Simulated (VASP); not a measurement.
Write the native input for VASP 6.6.1 that does the following.

- Task: relaxation of cell and atoms
- Functional: PBE
- Potentials or basis: VASP PAW PBE potentials, release 64 (Ga_d, Ir)
- Cutoff: 600 eV
- k mesh: 10 × 10 × 10
- Occupations: gaussian, width 0.1 eV
- Spin: no spin polarisation
- Dipole correction: no
- Further INCAR settings: ALGO = Fast; EDIFF = 1e-06; IBRION = 2; EDIFFG = -0.01; NSW = 100; ISIF = 3

The structure of GaIr4 lies in POSCAR:

```
GaIr4
1.0
   -2.7891575513      2.7891575513      2.7891575513
    2.7891575513     -2.7891575513      2.7891575513
    2.7891575513      2.7891575513     -2.7891575513
Ga Ir
1 4
Direct
    0.0000000000      0.0000000000      0.0000000000
    0.0000000000      0.5000000000      0.0000000000
    0.5000000000      0.5000000000      0.5000000000
    0.0000000000      0.0000000000      0.5000000000
    0.5000000000      0.0000000000      0.0000000000
```

The cell was generated, and may not be a known phase.

One way to write it, as run:

INCAR

```
SYSTEM = GaIr4
PREC = Accurate
ENCUT = 600
EDIFF = 1E-6
ISMEAR = 0
SIGMA = 0.1
LREAL = .FALSE.
LASPH = .TRUE.
NELM = 100
ALGO = Fast
ISIF = 3
LWAVE = .FALSE.
LCHARG = .FALSE.
GGA = PE
IBRION = 2
NSW = 100
EDIFFG = -0.01
```

KPOINTS

```
Automatic mesh
0
G
  10 10 10
  0 0 0
```

Potentials or basis: VASP PAW PBE potentials, release 64 (Ga_d, Ir).

Launch:

```console
$ cat potpaw_PBE.64/Ga_d/POTCAR potpaw_PBE.64/Ir/POTCAR > POTCAR
$ mpirun -np 1 vasp_std > vasp.out
```

Results of the run:

The relaxed volume is 17.40 Å³/atom. The relaxed cell is a = 4.835 Å, b = 4.835 Å, c = 4.835 Å, α = 109.47°, β = 109.47°, γ = 109.47°, the space group after relaxing (to 0.1 Å) is Im-3m (No. 229) and the energy gained by relaxing is 0.1 meV/atom. The ionic steps are 3. The pressure after relaxing is 0.0 GPa.

Caveat: the highest band isn't always empty, so the run may have too few bands.

It took 5.2 min on 1 thread of AMD EPYC 9R45 96-Core Processor (Zen 5), with other jobs on the host, peak memory 0.3 GiB.

Checking the settings:

There is a warning in the output of the VASP run above:

```
Your highest band is occupied at some k-points! Unless you are
performing a calculation for an insulator or semiconductor, without
unoccupied bands, you have included TOO FEW BANDS!! Please increase
the parameter NBANDS in file INCAR to ensure that the highest band
is unoccupied at all k-points. It is always recommended to include
a few unoccupied bands to accelerate the convergence of
molecular-dynamics runs (even for insulators or semiconductors),
since the presence of unoccupied bands improves wavefunction
prediction and helps to suppress 'band-crossings'.
```

With 29 bands the highest one wasn't always empty. A run without an empty band can't tell whether further states should be occupied, and if they should, its results are off.

So the calculation was run again with this line in the INCAR, and nothing else changed:

```
NBANDS = 41
```

The warning no longer appears.

|  | first run | second run |
| --- | --- | --- |
| relaxed volume per atom (Å³) | 17.40 | 17.40 |
| relaxed length of the first cell vector (Å) | 4.835 | 4.835 |

Here the values hardly move, which could only be known by checking.

Both runs used VASP 6.6.1, the later one in a build with local bug fixes. The second took 268 s on one core of an Intel Xeon 6975P-C, on a shared host.
